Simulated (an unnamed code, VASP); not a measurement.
# HfSeS in two plane-wave programs, part 2 of 2

Aim: how closely do two programs agree when they are given the same cell, functional and k mesh? The cell is taken from a series of runs on this material, whose earlier steps may have relaxed, scaled, displaced or heated it; both programs get it as it stands.

VASP 6.6.1 and the unnamed code.

So far: Set-up; VASP: zone-centre phonons, LDA.

### Step 3. The unnamed code: zone-centre phonons, LDA

Level of this step: the unnamed code beside VASP: Kohn-Sham DFT, plane waves, LDA (unnamed code).

The unnamed code runs on its PAW soft_1 files.

The same cell, functional (in two slightly different forms) and mesh now go to the unnamed code, which takes its cutoff from its data sets.

Contents of input.yaml:

```yaml
crystal:
  lattice:
    - [3.6190735974, 0.0, 0.0]
    - [-1.8095367987, 3.290920157, 0.0]
    - [0.0, 0.0, 30.0]
  atoms:
    - { symbol: Hf, position: [0.0007201054, 0.0014402107, 0.3348715241] }
    - { symbol: S, position: [0.3296916834, 0.6593833667, 0.3794132864] }
    - { symbol: Se, position: [0.6695882113, 0.3391764225, 0.2823818562] }
  periodic: [true, true, false]
kpoints:
  mp_grid: { grid: [12, 12, 1] }
hamiltonian:
  xc: lda
  pseudopotentials: { kind: paw, paw: { folder: soft_1 }, xc_functional: pbe }
scf:
  occupations: { method: fixed }
output:
  eigenvalues: true
phonons:
  method: dfpt
```

Run with:

```
dft run input.yaml --threads 8 --pin off --max-ram 16384MiB --backend cpu --events-out ev --progress --plain --runs-dir out
```

Numbers of over 12 decimals in the logs are rounded to 6 here.

Output:

```text
zone centre: on kpoints.mp_grid the ground state, and the responses unless they are solved on pairs of k-points, stand on 43 of the mesh's 144 k-points, reduced under 2 symmetry operations, with k and −k counted as one. Each operation leaves every solved displacement unchanged or reverses it
Engine: dft, aarch64-unknown-linux-gnu
Pseudopotentials: kind: paw
Pseudopotential: Hf, paw, valence charge 26, recommended cutoff 420 eV (normal), soft_1/Hf.paw
Pseudopotential: S, paw, valence charge 6, recommended cutoff 420 eV (normal), soft_1/S.paw
Pseudopotential: Se, paw, valence charge 16, recommended cutoff 420 eV (normal), soft_1/Se.paw
Functional definition: SPW92
  exchange = slater_x
  correlation = pw_c
Crystal: 3 atoms, lattice volume = 357.302 Å³
Basis set: ecut = 420 eV, 6969 PW (Γ), exchange–correlation on 54×54×432 points (8 copies of the dense FFT grid, shifted against one another)
Bands: 29, of which v1, the nominal top of the filled ones, is band 24 counted from 1 (23 counted from 0)
Symmetry: 2 space group operations
k-points: 43 of 144 (time reversal used)
Non-local potential: Hf, projectors of the file, l = 0: 3, l = 1: 2, l = 2: 2, l = 3: 3
Non-local potential: S, projectors of the file, l = 0: 2, l = 1: 2, l = 2: 1
Non-local potential: Se, projectors of the file, l = 0: 2, l = 1: 2, l = 2: 3, l = 3: 1
PAW form: soft (Blöchl's): semilocal exchange-correlation on the pseudo side does not see the compensation charge
PAW frozen core: Hf, regenerated for the run's functional, and the local potential with it (the file was generated under x = pbe(κ = 0.804, μ = 0.219515), c = pbe(β = 0.066725))
PAW frozen core: S, regenerated for the run's functional, and the local potential with it (the file was generated under x = pbe(κ = 0.804, μ = 0.219515), c = pbe(β = 0.066725))
PAW frozen core: Se, regenerated for the run's functional, and the local potential with it (the file was generated under x = pbe(κ = 0.804, μ = 0.219515), c = pbe(β = 0.066725))
PAW one-centre angular grid: Hf, 590 points (default); XC on 64 Gauss nodes
PAW one-centre angular grid: S, 110 points (default); XC on 64 Gauss nodes
PAW one-centre angular grid: Se, 590 points (default); XC on 64 Gauss nodes
Initial density: superposition of atomic densities (neutral atoms: chi_scale 0, normalization atom)
Initial wavefunctions: pseudopotential atomic-orbital guess
Functional: x = slater, c = lda
SCF iter   1: F=—  HF=-21735.213937 eV  |F-HF|=—  |Δ(HF+E_count)|=         —  Δρ=2.06e-2  dr2=2.38e0  ethr=3.10e-3  ⟨swp⟩=6.8  Hψ=5797  notcnv=0  defer=120
preconditioner: auto → Resta (q_TF=auto, 1.953 Å⁻¹)  ε∞=1.8  [insulator: Δε(μ)=1.477 eV  Ē_g=11.859 eV  n_scr=24 (ndim 8)  ℏωp=10.8 eV  f_vac=0.778  ε∞_Penn≈1.8  vacuum switching on, ρ_ref=1.0e-2 e/Å³]
SCF iter   2: F=—  HF=-21734.521291 eV  |F-HF|=—  |Δ(HF+E_count)|=   6.93e-1  Δρ=7.94e-3  dr2=3.48e-1  ethr=3.10e-3  ⟨swp⟩=5.0  Hψ=3069  notcnv=0  defer=117
SCF iter   3: F=—  HF=-21734.463004 eV  |F-HF|=—  |Δ(HF+E_count)|=   5.83e-2  Δρ=4.51e-3  dr2=1.57e-1  ethr=7.24e-4  ⟨swp⟩=4.3  Hψ=2626  notcnv=0  defer=129
SCF iter   4: F=—  HF=-21734.444292 eV  |F-HF|=—  |Δ(HF+E_count)|=   1.87e-2  Δρ=2.21e-3  dr2=6.86e-2  ethr=3.28e-4  ⟨swp⟩=4.0  Hψ=2160  notcnv=0  defer=128
SCF iter   5: F=—  HF=-21734.438736 eV  |F-HF|=—  |Δ(HF+E_count)|=   5.56e-3  Δρ=1.27e-3  dr2=6.63e-3  ethr=1.43e-4  ⟨swp⟩=4.1  Hψ=2114  notcnv=0  defer=129
SCF iter   6: F=—  HF=-21734.437966 eV  |F-HF|=—  |Δ(HF+E_count)|=   7.70e-4  Δρ=4.16e-4  dr2=5.42e-4  ethr=1.38e-5  ⟨swp⟩=3.3  Hψ=2188  notcnv=0  defer=129
SCF iter   7: F=—  HF=-21734.437983 eV  |F-HF|=—  |Δ(HF+E_count)|=   1.64e-5  Δρ=9.26e-5  dr2=1.75e-5  ethr=1.13e-6  ⟨swp⟩=2.8  Hψ=2422  notcnv=0  defer=129
SCF iter   8: F=—  HF=-21734.437992 eV  |F-HF|=—  |Δ(HF+E_count)|=   9.50e-6  Δρ=2.91e-5  dr2=1.94e-6  ethr=3.64e-8  ⟨swp⟩=3.0  Hψ=2528  notcnv=0  defer=128
SCF iter   9: F=—  HF=-21734.438073 eV  |F-HF|=—  |Δ(HF+E_count)|=   8.06e-5  Δρ=5.84e-6  dr2=1.69e-7  ethr=4.04e-9  ⟨swp⟩=3.6  Hψ=2882  notcnv=0  defer=125
SCF iter  10: F=—  HF=-21734.438073 eV  |F-HF|=—  |Δ(HF+E_count)|=   2.78e-8  Δρ=2.83e-6  dr2=2.26e-8  ethr=3.53e-10  ⟨swp⟩=2.9  Hψ=2592  notcnv=0  defer=123
SCF iter  11: F=—  HF=-21734.438073 eV  |F-HF|=—  |Δ(HF+E_count)|=   9.44e-9  Δρ=6.71e-7  dr2=2.60e-9  ethr=4.70e-11  ⟨swp⟩=3.0  Hψ=2797  notcnv=0  defer=122
SCF iter  12: F=—  HF=-21734.438073 eV  |F-HF|=—  |Δ(HF+E_count)|=   3.55e-9  Δρ=2.65e-7  dr2=4.22e-10  ethr=5.42e-12  ⟨swp⟩=2.9  Hψ=2647  notcnv=0  defer=119
SCF iter  13: F=—  HF=-21734.438073 eV  |F-HF|=—  |Δ(HF+E_count)|=   1.49e-9  Δρ=9.74e-8  dr2=1.98e-10  ethr=1.00e-12  ⟨swp⟩=27.5  Hψ=12637  notcnv=0
SCF iter  14: F=-21734.438073 eV  HF=-21734.438073 eV  |F-HF|=1.46e-11  |Δ(HF+E_count)|=  1.89e-10  Δρ=3.12e-8  dr2=8.67e-12  ethr=1.00e-12  ⟨swp⟩=9.0  Hψ=7212  notcnv=0
SCF 1 converged in 14 iterations: F = -21734.438073 eV  dr2 = 8.67e-12
  greatest PAW one-centre occupation: 1.000 electrons in one spin orbital (limit 2), on the Se atom at site 2 (counted from 0), in its partial waves of l = 2
DFPT response loops at Γ: preconditioner auto → none (the input reference at scf.mixing.eps_inf says where Resta's filter doesn't serve); β = 0.50; Broyden in place of MSR1
SCF converged after 14 iterations
Free energy (F): -21734.438073 eV
Harris-Foulkes:  -21734.438073 eV  (|F-HF|=1.46e-11)
Internal energy: -21734.438073 eV  (E = F + TS)
E sigma→0 (E₀):  -21734.438073 eV
Fermi energy:    -5.866230 eV
--- Per-component energies (eV) ---
  E_band       = -1318.661161
  E_kinetic    = 623.544457
  E_local      = -119637.879842  (includes V_loc(G=0)·N_el)
  E_nonlocal   = -240.578361
  E_hartree    = 59317.575490
  E_xc         = -436.666588
  E_vxc        = -427.602117  (∫ρ·V_xc dr)
  E_paw        = -10077.298974  (= ΣΔE_a)
  E_vpaw       = -271.295661  (= ΣTr[D̂ρ^β])
  E_aug_tail   = -0.000270  (compensation charges beyond the density's cutoff)
  E_ewald      = 48712.038370
  E_core_change = 4.827646  (= ΣΔE_core)
  E_smearing   = -0.000000  (= −TS)
  E_closure    = -0.000000  (closes the sum)
  Σ components = -21734.438073   (vs F -21734.438073, Δ=0.00e0)
--- Band table (eV; the first three rows and the last of 43) ---
  k-point 0: bands = [... 20 lower, -8.8938, -7.1257, -6.1708, -5.8662, -4.7342, -4.3338, -3.7543, -1.4100, ... 1 higher]
  k-point 1: bands = [... 20 lower, -8.8540, -7.0121, -6.7431, -6.0829, -4.6168, -4.0726, -3.5395, -1.3435, ... 1 higher]
  k-point 2: bands = [... 20 lower, -8.7535, -7.8257, -6.7411, -6.4645, -4.7136, -3.5815, -3.1334, -1.7631, ... 1 higher]
  k-point 42: bands = [... 20 lower, -9.1194, -8.3578, -8.3013, -7.4552, -4.0380, -3.4505, -2.3385, -1.3938, ... 1 higher]
--- Phonons (Γ-DFPT): 9 representative perturbations + reference, on 43 of 144 k-points (Σ response iterations 41) ---
  k mesh reduced under 2 symmetry operations, with k and −k counted as one. Each operation leaves every solved displacement unchanged or reverses it
  ASR residual: 3.558e-5 → 0.000e0 eV/Å²; symmetrization residual: 3.685e-6 eV/Å²
  ASR residual per site (eV/Å²): 6.43e-6 3.56e-5 2.68e-5
  Γ frequencies (cm⁻¹): 0.00 0.00 0.00 101.83 108.58 213.52 223.30 228.48 296.76
  non-analytic LO–TO correction: not included (Born effective charges unavailable; polar crystals: no LO–TO splitting at Γ)
```

The job ended after 85 s (8 threads of Arm Neoverse V1, shared host; peak memory 1.9 GiB).

The column dr2 measures how far the density is from self-consistency, as an energy; F and HF (Harris–Foulkes) agree once it is small.

### Step 4. Differences

Known differences besides the potentials themselves: the two LDA forms differ slightly; fixed occupations in the unnamed code, narrow Gaussian smearing in VASP; the unnamed code cuts the interaction across the vacuum, VASP repeats the sheet with a dipole correction (LDIPOL); the data sets hold 48 valence electrons in the unnamed code (on its PAW soft_1 files) and 22 in VASP; the cutoff is 420 eV in the unnamed code and 500 eV in VASP; VASP's log shows a relativistic correction to its local exchange, the unnamed code's none. Total energies have different zeros and are not compared.

The two programs side by side:

```csv
quantity,unnamed code,VASP,difference
frequency 1 of the sorted lists (cm⁻¹),0.0,-20.2,+20.2
```

That frequency is where the two lists differ most. Here are all the zone-centre modes by rising frequency (cm⁻¹; imaginary ones negative). Three are rigid translations and should lie at zero:

| program | modes |
| --- | --- |
| unnamed code | 0.0, 0.0, 0.0, 101.8, 108.6, 213.5, 223.3, 228.5, 296.8 |
| VASP | -20.2, -0.2, -0.1, 101.5, 108.3, 213.9, 222.9, 228.5, 290.5 |

Not compared: the zone-centre modes one by one (VASP has an acoustic mode far from zero). Where the cell holds vacuum, a pressure given here is an average over it and none of the material.

### Step 5. Outcome

| Quantity | Value |
| --- | --- |
| difference in frequency 1 of the sorted lists (zone-centre phonons, LDA) | 20 cm⁻¹ |

**Reading.** The difference in frequency 1 of the sorted lists is 20 cm⁻¹ (zone-centre phonons, LDA). The data sets hold unlike numbers of valence electrons (48 in the unnamed code and 22 in VASP), so part of the differences may come from the potentials. What causes the difference of the zone-centre phonons, LDA pair stays open here. How closely two codes agree says nothing of how well the functional describes the real material.

### Rerun: the dipole correction in a response run

The run discussed here is from an earlier part, so its input isn't shown above.

The input of VASP's phonon run of HfSeS at LDA combines linear response (IBRION = 8) with the dipole correction (LDIPOL). VASP doesn't warn of that, but in this version the combination can spoil the modes that move atoms along the normal. The modes show it: a free slab can be moved in any direction at no cost, so three of them must be zero, yet only two lie within 10 cm⁻¹ of zero.

The rerun leaves the dipole correction out. Changes to INCAR:

```diff
-LDIPOL = .TRUE.
-IDIPOL = 3
-DIPOL = 0.5 0.5 0.332
-LVHAR = .TRUE.
-KPAR = 2
+KPAR = 16
```

KPAR shares the k points among the ranks. The runs of the test:

| run | LDIPOL |
| --- | --- |
| first run | on |
| rerun | off |
| finite displacements | on |

The modes in cm⁻¹, with imaginary ones negative and each column sorted, so that a row need not be the same vibration throughout:

| no. | first run | rerun | finite displacements | unnamed code, unchanged |
| --- | --- | --- | --- | --- |
| 1 | -20.2 | -0.1 | -0.1 | 0.0 |
| 2 | -0.2 | -0.1 | -0.1 | 0.0 |
| 3 | -0.1 | -0.1 | 0.0 | 0.0 |
| 4 | 101.5 | 101.5 | 101.6 | 101.8 |
| 5 | 108.3 | 108.4 | 108.5 | 108.6 |
| 6 | 213.9 | 213.7 | 213.8 | 213.5 |
| 7 | 222.9 | 223.1 | 223.1 | 223.3 |
| 8 | 228.5 | 228.4 | 228.4 | 228.5 |
| 9 | 290.5 | 297.0 | 297.6 | 296.8 |

Finite displacements (IBRION = 6) are an independent check, and do work with the dipole correction. Row by row, the rerun and that check differ by at most 0.6 cm⁻¹. The first run was on 2 MPI ranks of AMD EPYC 7571, shared host. The new runs used another build of VASP 6.6.1, on 16 MPI ranks of AMD EPYC (Zen 4) in a virtual machine, shared host.

Row by row, the first run and the rerun differ most at no. 1 (-20.2 against -0.1 cm⁻¹) and no. 9 (290.5 against 297.0 cm⁻¹). Row by row, the rerun and the unnamed code differ by at most 0.4 cm⁻¹. The new values replace the first ones. The other numbers above are still those of the first settings.

[Lines on the potential files, build, host, timing and source positions are cut from VASP's logs without a mark.]

[Logs are printed without paths, hosts, clocks, repeated set-up lines and the standing remarks that a program may print on its own settings, such as how far it seeks lower states.]

[Hosts, paths, dates, database ids (printed as entryN), source tags and the programs' standing remarks are cut or masked in the printed files.]

[VASP runs that did not converge can be left out without a line of their own.]
